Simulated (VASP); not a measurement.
Here is a VASP 6.6.1 calculation.

Contents of INCAR:

```
SYSTEM = Re
ALGO = Normal
DIPOL = 0.5 0.5 0.500
EDIFF = 1E-6
EDIFFG = -0.01
ENCUT = 520
GGA = PE
IBRION = 2
IDIPOL = 3
ISIF = 2
ISMEAR = 0
IVDW = 11
LASPH = .TRUE.
LCHARG = .FALSE.
LDIPOL = .TRUE.
LREAL = .FALSE.
LWAVE = .FALSE.
NELM = 60
NSW = 60
PREC = Accurate
SIGMA = 0.05
```

File KPOINTS:

```
k-points
0
G
  11 11 1
  0 0 0
```

Contents of POSCAR:

```
Re
1.0
    2.7653363785      0.0000000000      0.0000000000
   -1.3826681892      2.3948515538      0.0000000000
    0.0000000000      0.0000000000     23.9471532600
Re
5
Selective dynamics
Direct
    0.3333333300      0.6666666600      0.3131896271  F F F
    0.6666666700      0.3333333400      0.4065948136  F F F
    0.3333333300      0.6666666600      0.5000000000  T T T
    0.6666666700      0.3333333400      0.5934051864  T T T
    0.3333333300      0.6666666600      0.6868103729  T T T
```

Potentials or basis: VASP PAW PBE potentials, release 64 (Re).

Command:

```console
$ cat potpaw_PBE.64/Re/POTCAR > POTCAR
$ mpirun -np 1 vasp_std > vasp.out
```

Question: Predict the energy gained by relaxing.

Answer: 12.4 meV/atom.

Question: Predict the dispersion energy per atom.

Answer: -0.431 eV.

Step by step:
```tsv
step	energy change (eV)	largest force (eV/Å)	pressure (GPa)
1	0.0000	1.0089	-6.44
2	-0.0586	0.9294	-5.63
3	-0.0599	0.9201	-5.47
4	-0.0598	0.9212	-5.46
5	-0.0604	0.9203	-5.40
6	-0.0609	0.9227	-5.30
7	-0.0606	0.9260	-5.11
8	-0.0610	0.9241	-5.25
9	-0.0615	0.9170	-5.22
10	-0.0618	0.8982	-5.17
11	-0.0618	0.8950	-5.15
12	-0.0620	0.8793	-5.04
13	-0.0620	0.8802	-5.05
14	-0.0621	0.8786	-5.02
```

 The run has no spin-orbit coupling, so splittings on Re are missing.

The PBE+D3 relaxation behind this (5 atoms in its input) took 20 min of wall time on one MPI rank of Intel Xeon Platinum 8488C (Sapphire Rapids). The host was shared with other jobs, which can slow a run.

A second look at the settings:

There is a warning in the output of the VASP run above:

```
Your highest band is occupied at some k-points! Unless you are
performing a calculation for an insulator or semiconductor, without
unoccupied bands, you have included TOO FEW BANDS!! Please increase
the parameter NBANDS in file INCAR to ensure that the highest band
is unoccupied at all k-points. It is always recommended to include
a few unoccupied bands to accelerate the convergence of
molecular-dynamics runs (even for insulators or semiconductors),
since the presence of unoccupied bands improves wavefunction
prediction and helps to suppress 'band-crossings'.
```

With 21 bands the highest one wasn't always empty. A run without an empty band can't tell whether further states should be occupied, and if they should, its results are off.

The run was repeated with this line in the INCAR, and nothing else changed:

```
NBANDS = 30
```

The warning no longer appears.

|  | first run | second run |
| --- | --- | --- |
| pressure (GPa) | -5.02 | -5.02 |

Here the values hardly move, which could only be known by checking.

Both runs used VASP 6.6.1, the later one in a build with local bug fixes. The second took 14 min on one core of an Intel Xeon 6975P-C, on a shared host.
